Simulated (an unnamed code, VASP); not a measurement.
**AlAs: VASP beside the unnamed code**

One calculation is typed for both programs; each brings its own data sets. How far apart do they land? The cell is taken from a series of runs on this material, whose earlier steps may have relaxed, scaled, displaced or heated it; both programs get it as it stands.

Program: the unnamed code. Level of theory: plane waves, with VASP 6.6.1 beside it; PBEsol. Results are calculated unless marked as measured.

### Step 1. Starting point

The cell holds 2 atoms: 1 Al and 1 As. Its edges and angles: a = 4.026 Å, b = 3.966 Å, c = 24.700 Å, α = 90.0°, β = 90.0°, γ = 120.5°. Vacuum lies along c.

### Step 2. VASP: zone-centre phonons, PBEsol, pair 1

Second derivatives magnify differences that forces hide, and they need a tight electronic threshold.

Lines of VASP's logs that name or quote its potential files are left out.

INCAR

```
SYSTEM = AlAs
PREC = Accurate
ENCUT = 500
EDIFF = 1E-08
NELM = 120
ISMEAR = 0
SIGMA = 0.01
LREAL = .FALSE.
ALGO = Normal
GGA = PS
NBANDS = 10
LORBIT = 11
LWAVE = .FALSE.
LCHARG = .FALSE.
ISIF = 2
LDIPOL = .TRUE.
IDIPOL = 3
DIPOL = 0.5 0.5 0.405
LVHAR = .TRUE.
IBRION = 8
LASPH = .TRUE.
GGA_COMPAT = .FALSE.
EFERMI = MIDGAP
NELMDL = -8
KPAR = 2
```

POSCAR

```
AlAs
1.0
    4.0264185226      0.0000000000      0.0000000000
   -2.0132092613      3.4172411123      0.0000000000
    0.0000000000      0.0000000000     24.7000000000
Al As
1 1
Direct
    0.3320756951      0.6641513901      0.4145609694
    0.6679243049      0.3358486099      0.3951556298
```

KPOINTS

```
Automatic mesh
0
Gamma
9 9 1
0 0 0
```

Potentials, in the order of the species: Al and As (PBE family, release 64).

Run with:

```console
> mpirun -np 2 vasp_std
```

Numbers of over 12 decimals in the logs are rounded to 6 here.

Output:

```text
[banner, memory and clock lines left out]
running    2 mpi-ranks, on    1 nodes
 distrk:  each k-point on    1 cores,    2 groups
 distr:  one band on    1 cores,    1 groups

 POSCAR found type information on POSCAR AlAs
 POSCAR found :  2 types and       2 ions
|                                                                             |
|               ----> ADVICE to this user running VASP <----                  |
|                                                                             |
|     You enforced a specific xc type in the INCAR file but a different       |
|     [... a line on the potential file left out ...]
|     I HOPE YOU KNOW WHAT YOU ARE DOING!                                     |
|                                                                             |

 LDA part: xc-table for (Slater+PW92), standard interpolation
 POSCAR, INCAR and KPOINTS ok, starting setup
 FFT: planning ... GRIDC
 FFT: planning ... GRID_SOFT
 FFT: planning ... GRID
 WAVECAR not read
 entering main loop
       N       E                     dE             d eps       ncg     rms          rms(c)
DAV:   1     0.429558709535E+02    0.42956E+02   -0.20216E+03   500   0.461E+02
DAV:   2    -0.461204035250E+01   -0.47568E+02   -0.43364E+02   712   0.762E+01
DAV:   3    -0.934027525178E+01   -0.47282E+01   -0.47219E+01   652   0.320E+01
DAV:   4    -0.945800552599E+01   -0.11773E+00   -0.11771E+00   804   0.625E+00
DAV:   5    -0.945864715543E+01   -0.64163E-03   -0.64160E-03   764   0.409E-01
DAV:   6    -0.945865258365E+01   -0.54282E-05   -0.54281E-05   796   0.440E-02
DAV:   7    -0.945865264469E+01   -0.61034E-07   -0.61047E-07   752   0.461E-03
DAV:   8    -0.945865264625E+01   -0.15601E-08   -0.14942E-08   820   0.660E-04    0.363E+00
DAV:   9    -0.899809588486E+01    0.46056E+00   -0.11058E+00   622   0.341E+00    0.196E+00
DAV:  10    -0.890847788933E+01    0.89618E-01   -0.34111E-01   754   0.213E+00    0.739E-01
DAV:  11    -0.889672961912E+01    0.11748E-01   -0.35736E-02   716   0.837E-01    0.174E-01
DAV:  12    -0.889549683048E+01    0.12328E-02   -0.58084E-03   786   0.326E-01    0.873E-02
DAV:  13    -0.889544249085E+01    0.54340E-04   -0.73158E-04   724   0.120E-01    0.470E-02
DAV:  14    -0.889505342568E+01    0.38907E-03   -0.11009E-03   706   0.124E-01    0.295E-02
[...]
DAV:  21    -0.889695014298E+01   -0.33751E-04   -0.23537E-06   608   0.473E-03    0.852E-04
DAV:  22    -0.889695778398E+01   -0.76410E-05   -0.33192E-07   702   0.179E-03    0.222E-04
DAV:  23    -0.889696018090E+01   -0.23969E-05   -0.55646E-08   694   0.816E-04    0.248E-04
DAV:  24    -0.889696125973E+01   -0.10788E-05   -0.27318E-08   622   0.522E-04    0.744E-05
DAV:  25    -0.889696145652E+01   -0.19678E-06   -0.30534E-09   732   0.190E-04    0.252E-05
DAV:  26    -0.889696152560E+01   -0.69083E-07   -0.47062E-10   610   0.814E-05    0.334E-05
DAV:  27    -0.889696154840E+01   -0.22805E-07    0.37804E-11   704   0.435E-05    0.734E-06
DAV:  28    -0.889696155579E+01   -0.73893E-08    0.14813E-10   670   0.335E-05
   1 F= -.88969616E+01 E0= -.88969616E+01  d E =0.000000E+00
 Linear response reoptimize wavefunctions to high precision
DAV:   1    -0.889696156089E+01   -0.51001E-08    0.29079E-10   616   0.170E-05
DAV:   2    -0.889696156095E+01   -0.51273E-10    0.33924E-10   840   0.203E-06
 Linear response DOF=           6
 Linear response progress:
  Degree of freedom:   1/  6
       N       E                     dE             d eps       ncg     rms          rms(c)
RMM:   1    -0.747701607025E-02   -0.74770E-02    0.87889E-03  2060   0.581E-01
RMM:   2    -0.670801844792E-02    0.76900E-03   -0.62986E-04  1426   0.149E-01    0.574E-02
RMM:   3    -0.665221098982E-02    0.55807E-04   -0.55524E-05  1312   0.428E-02    0.339E-02
RMM:   4    -0.664234929612E-02    0.98617E-05   -0.31668E-05  1471   0.312E-02    0.444E-03
RMM:   5    -0.663405954463E-02    0.82898E-05   -0.14429E-06  1536   0.673E-03    0.156E-03
RMM:   6    -0.662927976597E-02    0.47798E-05   -0.21482E-07  1565   0.238E-03    0.636E-04
RMM:   7    -0.662722427420E-02    0.20555E-05   -0.28542E-08  1605   0.898E-04    0.178E-04
RMM:   8    -0.662693801455E-02    0.28626E-06    0.42883E-10  1642   0.295E-04    0.546E-05
RMM:   9    -0.662685566176E-02    0.82353E-07    0.38240E-09  1568   0.124E-04    0.108E-05
RMM:  10    -0.662683089375E-02    0.24768E-07    0.10008E-08  1715   0.397E-05    0.536E-06
RMM:  11    -0.662681423430E-02    0.16659E-07    0.38813E-09  1612   0.160E-05    0.114E-06
RMM:  12    -0.662681577000E-02   -0.15357E-08    0.30912E-10  1749   0.726E-06    0.114E-06
 first order change of Fermi-energy   0.21601E-03
 force on displaced ion       1 direction 1 : -13.077   0.004  -0.000
 Linear response progress:
  Degree of freedom:   2/  6
       N       E                     dE             d eps       ncg     rms          rms(c)
RMM:   1    -0.733971873291E-02   -0.73397E-02    0.77757E-03  1244   0.571E-01
RMM:   2    -0.660529773669E-02    0.73442E-03   -0.62276E-04   875   0.146E-01    0.572E-02
RMM:   3    -0.654542188564E-02    0.59876E-04   -0.55300E-05   803   0.425E-02    0.339E-02
RMM:   4    -0.653016358673E-02    0.15258E-04   -0.31577E-05   905   0.312E-02    0.435E-03
RMM:   5    -0.652169567714E-02    0.84679E-05   -0.14183E-06   947   0.666E-03    0.157E-03
[...]
RMM:   7    -0.947802275966E-02   -0.27785E-04   -0.14761E-06  1015   0.449E-03    0.101E-03
RMM:   8    -0.949361999271E-02   -0.15597E-04   -0.11336E-06  1037   0.313E-03    0.586E-04
RMM:   9    -0.949824583752E-02   -0.46258E-05   -0.11761E-06  1023   0.275E-03    0.227E-04
RMM:  10    -0.949851397493E-02   -0.26814E-06   -0.21191E-07  1057   0.115E-03    0.166E-04
RMM:  11    -0.949612355095E-02    0.23904E-05   -0.23665E-07  1044   0.113E-03    0.726E-05
RMM:  12    -0.949537636912E-02    0.74718E-06   -0.22251E-08  1060   0.358E-04    0.517E-05
RMM:  13    -0.949486732451E-02    0.50904E-06   -0.12786E-08  1058   0.290E-04    0.208E-05
RMM:  14    -0.949497628289E-02   -0.10896E-06   -0.19572E-09  1056   0.983E-05    0.127E-05
RMM:  15    -0.949510566390E-02   -0.12938E-06   -0.74471E-10  1053   0.706E-05    0.787E-06
RMM:  16    -0.949546074571E-02   -0.35508E-06   -0.51381E-10  1045   0.492E-05    0.432E-06
RMM:  17    -0.949558328689E-02   -0.12254E-06    0.11080E-11  1049   0.181E-05    0.283E-06
RMM:  18    -0.949573434869E-02   -0.15106E-06    0.18254E-10  1001   0.159E-05    0.104E-06
RMM:  19    -0.949575864073E-02   -0.24292E-07    0.30187E-10   968   0.633E-06    0.684E-07
RMM:  20    -0.949577297752E-02   -0.14337E-07   -0.10658E-10   922   0.498E-06    0.285E-07
RMM:  21    -0.949577757678E-02   -0.45993E-08   -0.11548E-10   898   0.458E-06    0.140E-07
 first order change of Fermi-energy   0.48771E+00
 force on displaced ion       1 direction 3 :   0.000   0.083   0.757
 Linear response progress:
  Degree of freedom:   4/  6
       N       E                     dE             d eps       ncg     rms          rms(c)
RMM:   1    -0.452734831429E-01   -0.45273E-01    0.98184E-02  1892   0.117E+00
RMM:   2    -0.456032758690E-01   -0.32979E-03   -0.14976E-03  1473   0.239E-01    0.974E-02
RMM:   3    -0.457523627126E-01   -0.14909E-03   -0.22513E-04  1318   0.713E-02    0.537E-02
RMM:   4    -0.461496058344E-01   -0.39724E-03   -0.16311E-04  1484   0.548E-02    0.773E-03
RMM:   5    -0.461377617026E-01    0.11844E-04   -0.64477E-06  1493   0.135E-02    0.300E-03
RMM:   6    -0.461307396524E-01    0.70221E-05   -0.17000E-07  1666   0.266E-03    0.175E-03
RMM:   7    -0.461314529734E-01   -0.71332E-06   -0.40499E-08  1474   0.115E-03    0.352E-04
RMM:   8    -0.461338866900E-01   -0.24337E-05   -0.12696E-08  1594   0.510E-04    0.679E-05
RMM:   9    -0.461338713593E-01    0.15331E-07    0.28679E-09  1611   0.212E-04    0.389E-05
RMM:  10    -0.461340437374E-01   -0.17238E-06    0.12314E-08  1725   0.587E-05    0.104E-05
RMM:  11    -0.461340752139E-01   -0.31477E-07    0.12879E-08  1674   0.247E-05    0.492E-06
RMM:  12    -0.461340460886E-01    0.29125E-07    0.80819E-09  1704   0.143E-05    0.185E-06
RMM:  13    -0.461340435617E-01    0.25268E-08    0.42006E-09  1628   0.108E-05    0.262E-07
 first order change of Fermi-energy  -0.38013E-03
 force on displaced ion       2 direction 1 : -13.074   0.007  -0.000
 Linear response progress:
  Degree of freedom:   5/  6
       N       E                     dE             d eps       ncg     rms          rms(c)
RMM:   1    -0.448070827949E-01   -0.44807E-01    0.97197E-02  1169   0.116E+00
RMM:   2    -0.453263992742E-01   -0.51932E-03   -0.14763E-03   908   0.236E-01    0.953E-02
RMM:   3    -0.454810539016E-01   -0.15465E-03   -0.20378E-04   807   0.690E-02    0.529E-02
RMM:   4    -0.458733372910E-01   -0.39228E-03   -0.14643E-04   913   0.527E-02    0.740E-03
RMM:   5    -0.458642211462E-01    0.91161E-05   -0.56539E-06   918   0.127E-02    0.297E-03
RMM:   6    -0.458565872054E-01    0.76339E-05   -0.16675E-07  1011   0.255E-03    0.168E-03
RMM:   7    -0.458574012615E-01   -0.81406E-06   -0.42727E-08   931   0.109E-03    0.336E-04
RMM:   8    -0.458596466058E-01   -0.22453E-05   -0.11738E-08   964   0.483E-04    0.651E-05
RMM:   9    -0.458596014150E-01    0.45191E-07   -0.12730E-09   952   0.196E-04    0.373E-05
RMM:  10    -0.458597822174E-01   -0.18080E-06    0.23859E-10   991   0.609E-05    0.113E-05
RMM:  11    -0.458597819346E-01    0.28277E-09    0.28162E-10   982   0.281E-05    0.633E-06
 first order change of Fermi-energy   0.44413E-02
 force on displaced ion       2 direction 2 :  -0.000 -13.099   0.081
 Linear response progress:
  Degree of freedom:   6/  6
       N       E                     dE             d eps       ncg     rms          rms(c)
RMM:   1    -0.590158846377E-01   -0.59016E-01    0.33152E-02  1189   0.893E-01
RMM:   2    -0.588848918534E-01    0.13099E-03   -0.59987E-04   964   0.150E-01    0.615E-02
RMM:   3    -0.585141077219E-01    0.37078E-03   -0.54443E-04   935   0.798E-02    0.285E-02
RMM:   4    -0.585670155286E-01   -0.52908E-04   -0.52890E-05   949   0.270E-02    0.177E-02
RMM:   5    -0.587509210841E-01   -0.18391E-03   -0.14426E-05  1001   0.180E-02    0.377E-03
RMM:   6    -0.588085199507E-01   -0.57599E-04   -0.12258E-06   995   0.454E-03    0.279E-03
RMM:   7    -0.589020753824E-01   -0.93555E-04   -0.25800E-06  1012   0.672E-03    0.108E-03
RMM:   8    -0.589208048231E-01   -0.18729E-04   -0.10145E-06  1026   0.300E-03    0.676E-04
RMM:   9    -0.589262736662E-01   -0.54688E-05   -0.81989E-07   991   0.230E-03    0.376E-04
RMM:  10    -0.589251127399E-01    0.11609E-05   -0.74451E-07  1033   0.210E-03    0.187E-04
RMM:  11    -0.589211920208E-01    0.39207E-05   -0.28508E-07  1043   0.118E-03    0.822E-05
RMM:  12    -0.589199762085E-01    0.12158E-05   -0.26440E-08  1053   0.413E-04    0.688E-05
RMM:  13    -0.589183598410E-01    0.16164E-05   -0.17029E-08  1061   0.317E-04    0.242E-05
RMM:  14    -0.589181610137E-01    0.19883E-06   -0.17992E-09  1043   0.843E-05    0.134E-05
RMM:  15    -0.589182606429E-01   -0.99629E-07   -0.70032E-10  1004   0.765E-05    0.975E-06
RMM:  16    -0.589184610016E-01   -0.20036E-06   -0.75074E-11  1041   0.265E-05    0.592E-06
RMM:  17    -0.589189366931E-01   -0.47569E-06    0.21176E-10  1027   0.317E-05    0.347E-06
RMM:  18    -0.589191153007E-01   -0.17861E-06    0.62474E-10   995   0.154E-05    0.233E-06
RMM:  19    -0.589193524072E-01   -0.23711E-06    0.13313E-09  1009   0.149E-05    0.844E-07
RMM:  20    -0.589193922592E-01   -0.39852E-07    0.38725E-10   969   0.105E-05    0.514E-07
RMM:  21    -0.589194200899E-01   -0.27831E-07   -0.17407E-09   925   0.104E-05    0.270E-07
RMM:  22    -0.589194199511E-01    0.13880E-09    0.13890E-09   908   0.965E-06    0.140E-07
 first order change of Fermi-energy  -0.11092E+00
 force on displaced ion       2 direction 3 :   0.000   0.081  -5.314
 Linear response finished
```

Hardware: 2 MPI ranks of Intel Xeon Platinum 8375C at 2.90GHz (Ice Lake), shared host.

Parts of OUTCAR (step 2):

```text
ion  position               nearest neighbor table
   1  0.332  0.664  0.415-   2 2.34   2 2.35   2 2.35
   2  0.668  0.336  0.395-   1 2.34   1 2.35   1 2.35

  LATTYP: Found a base centered orthorhombic cell.
 ALAT       =     4.0264185226
 B/A-ratio  =     1.6974097914
 C/A-ratio  =     6.1344839990

 Subroutine GETGRP returns: Found  2 space group operations
 (whereof  2 operations were pure point group operations)

The static configuration has the point symmetry C_1h.

 Found     25 irreducible k-points:

   k-points           NKPTS =     25   k-points in BZ     NKDIM =     25   number of bands    NBANDS=     10

   dimension x,y,z NGX =    30 NGY =   30 NGZ =  180
   dimension x,y,z NGXF=    60 NGYF=   60 NGZF=  360

   ENCUT  =  500.0 eV  36.75 Ry    6.06 a.u.   7.34  7.23 45.03*2*pi/ulx,y,z

   NELECT =       8.0000    total number of electrons

 k-points in reciprocal lattice and weights: Automatic mesh
   0.00000000  0.00000000  0.00000000       0.012
   0.11111111 -0.00000000  0.00000000       0.049
   0.22222222 -0.00000000  0.00000000       0.049
   0.33333333 -0.00000000  0.00000000       0.049
   0.44444444 -0.00000000  0.00000000       0.049
   0.00000000  0.11111111  0.00000000       0.025
   0.11111111  0.11111111  0.00000000       0.049
   0.22222222  0.11111111  0.00000000       0.049
   0.33333333  0.11111111  0.00000000       0.049
[...]
0.00000000  0.44444444  0.00000000       0.025
   0.11111111  0.44444444  0.00000000       0.025

 dipolmoment           0.000000      0.000000     -0.067586 electrons x Angstroem

 average (electrostatic) potential at core
       1 -83.8451       2 -57.0218

  Total        0.4608609      1.0268494      0.0059208      0.0000000     -0.0009106      0.0000000
  in kB        2.1726458      4.8408972      0.0279127      0.0000000     -0.0042930      0.0000000
  external PRESSURE =       2.3471519 kB  Pullay stress =       0.0000000 kB

  energy-cutoff  :      500.00
  volume of cell :      339.85
      direct lattice vectors                 reciprocal lattice vectors
     4.026418523  0.000000000  0.000000000     0.248359676  0.146316863  0.000000000
    -2.013209261  3.417241112  0.000000000     0.000000000  0.292633726  0.000000000
     0.000000000  0.000000000 24.700000000     0.000000000  0.000000000  0.040485830

 POSITION                                       TOTAL-FORCE (eV/Angst)
 -----------------------------------------------------------------------------------
      0.00000      2.26957     10.23966        -0.000000     -0.001949      0.013654
      2.01321      1.14768      9.76034         0.000000      0.001949     -0.013654
 -----------------------------------------------------------------------------------
    total drift:                               -0.000000     -0.000025     -0.000028

 Eigenvectors and eigenvalues of the dynamical matrix
 ----------------------------------------------------

   1 f  =   12.702766 THz    79.813834 2PiTHz  423.718674 cm-1    52.534396 meV
             X         Y         Z           dx          dy          dz
      0.000000  2.269565 10.239656     0.000000    0.857402   -0.005453
      2.013209  1.147676  9.760344    -0.000000   -0.514602    0.004032

   2 f  =   12.692718 THz    79.750701 2PiTHz  423.383507 cm-1    52.492841 meV
             X         Y         Z           dx          dy          dz
      0.000000  2.269565 10.239656     0.857482   -0.000000    0.000000
      2.013209  1.147676  9.760344    -0.514515    0.000000   -0.000000

   3 f  =    4.747965 THz    29.832343 2PiTHz  158.375059 cm-1    19.635996 meV
             X         Y         Z           dx          dy          dz
      0.000000  2.269565 10.239656    -0.000000    0.004980    0.387980
      2.013209  1.147676  9.760344    -0.000000   -0.003034   -0.921650

   4 f/i=    0.000664 THz     0.004172 2PiTHz    0.022150 cm-1     0.002746 meV
             X         Y         Z           dx          dy          dz
      0.000000  2.269565 10.239656     0.514515    0.000000   -0.000000
      2.013209  1.147676  9.760344     0.857482    0.000000   -0.000000

   5 f/i=    0.000807 THz     0.005071 2PiTHz    0.026924 cm-1     0.003338 meV
             X         Y         Z           dx          dy          dz
      0.000000  2.269565 10.239656     0.000000   -0.514614    0.000034
      2.013209  1.147676  9.760344     0.000000   -0.857422    0.000056

   6 f/i=    3.475259 THz    21.835698 2PiTHz  115.922171 cm-1    14.372511 meV
             X         Y         Z           dx          dy          dz
      0.000000  2.269565 10.239656    -0.000000   -0.002996   -0.921652
      2.013209  1.147676  9.760344    -0.000000    0.001736   -0.388002

 ELASTIC MODULI CONTR FROM IONIC RELAXATION (kBar)
 Direction    XX          YY          ZZ          XY          YZ          ZX
 --------------------------------------------------------------------------------
 XX         -58.1470     28.3904     -2.3947      0.0000    -22.0326      0.0000
 YY          28.3904    -67.5860     -2.7036     -0.0000     24.5349     -0.0000
 ZZ          -2.3947     -2.7036     -0.3778      0.0000      0.0858      0.0000
 XY           0.0000     -0.0000      0.0000    -38.5580      0.0000    -23.8118
 YZ         -22.0326     24.5349      0.0858      0.0000    -11.8816      0.0000
 ZX           0.0000     -0.0000      0.0000    -23.8118      0.0000    -14.7051
 --------------------------------------------------------------------------------

 vacuum level on the upper side and lower side of the slab         0.742         1.631
```

The gap is read on the k-mesh alone, so it is an upper bound where the band edges lie off the mesh. Energies printed during the response cycles are not total energies of the cell. The PAW data sets were made with PBE, which is usual practice but a small mismatch for other functionals.

### A fault in the set-up: the dipole correction in a response run

The input of VASP's phonon run in step 2 combines linear response (IBRION = 8) with the dipole correction (LDIPOL). VASP doesn't warn of that, but in this version the combination can spoil the modes that move atoms along the normal. The modes show it: a free slab can be moved in any direction at no cost, so three of them must be zero, yet only two lie within 10 cm⁻¹ of zero.

The rerun leaves the dipole correction out. Changes to INCAR:

```diff
-LDIPOL = .TRUE.
-IDIPOL = 3
-DIPOL = 0.5 0.5 0.405
-LVHAR = .TRUE.
-KPAR = 2
+KPAR = 4
```

KPAR shares the k points among the ranks. Before and after:

| run | LDIPOL |
| --- | --- |
| first run | on |
| rerun | off |
| finite displacements | on |

The modes in cm⁻¹, with imaginary ones negative and each column sorted, so that a row need not be the same vibration throughout:

| no. | first run | rerun | finite displacements |
| --- | --- | --- | --- |
| 1 | -115.9 | 0.0 | 0.0 |
| 2 | 0.0 | 0.0 | 0.0 |
| 3 | 0.0 | 0.0 | 0.0 |
| 4 | 158.4 | 144.0 | 144.3 |
| 5 | 423.4 | 423.4 | 423.4 |
| 6 | 423.7 | 423.7 | 423.7 |

Finite displacements (IBRION = 6) are an independent check, and do work with the dipole correction. Row by row, the rerun and that check differ by at most 0.3 cm⁻¹. The first run was on 2 MPI ranks of Intel Xeon Platinum 8375C at 2.90GHz (Ice Lake), shared host. The new runs used another build of VASP 6.6.1, on 4 MPI ranks of AMD EPYC (Zen 4) in a virtual machine, shared host.

Row by row, the first run and the rerun differ most at no. 1 (-115.9 against 0.0 cm⁻¹) and no. 4 (158.4 against 144.0 cm⁻¹). These values supersede the first ones. Other numbers and conclusions above still rest on the first settings, and may be off too.

(Continued in part 2 of 3.)

[Lines on the potential files, build, host, timing and source positions are cut from VASP's logs without a mark.]

[Logs are printed without paths, hosts, clocks, repeated set-up lines and the standing remarks that a program may print on its own settings, such as how far it seeks lower states.]

[Hosts, paths, dates, database ids (printed as entryN), source tags and the programs' standing remarks are cut or masked in the printed files.]

[VASP runs that did not converge can be left out without a line of their own.]
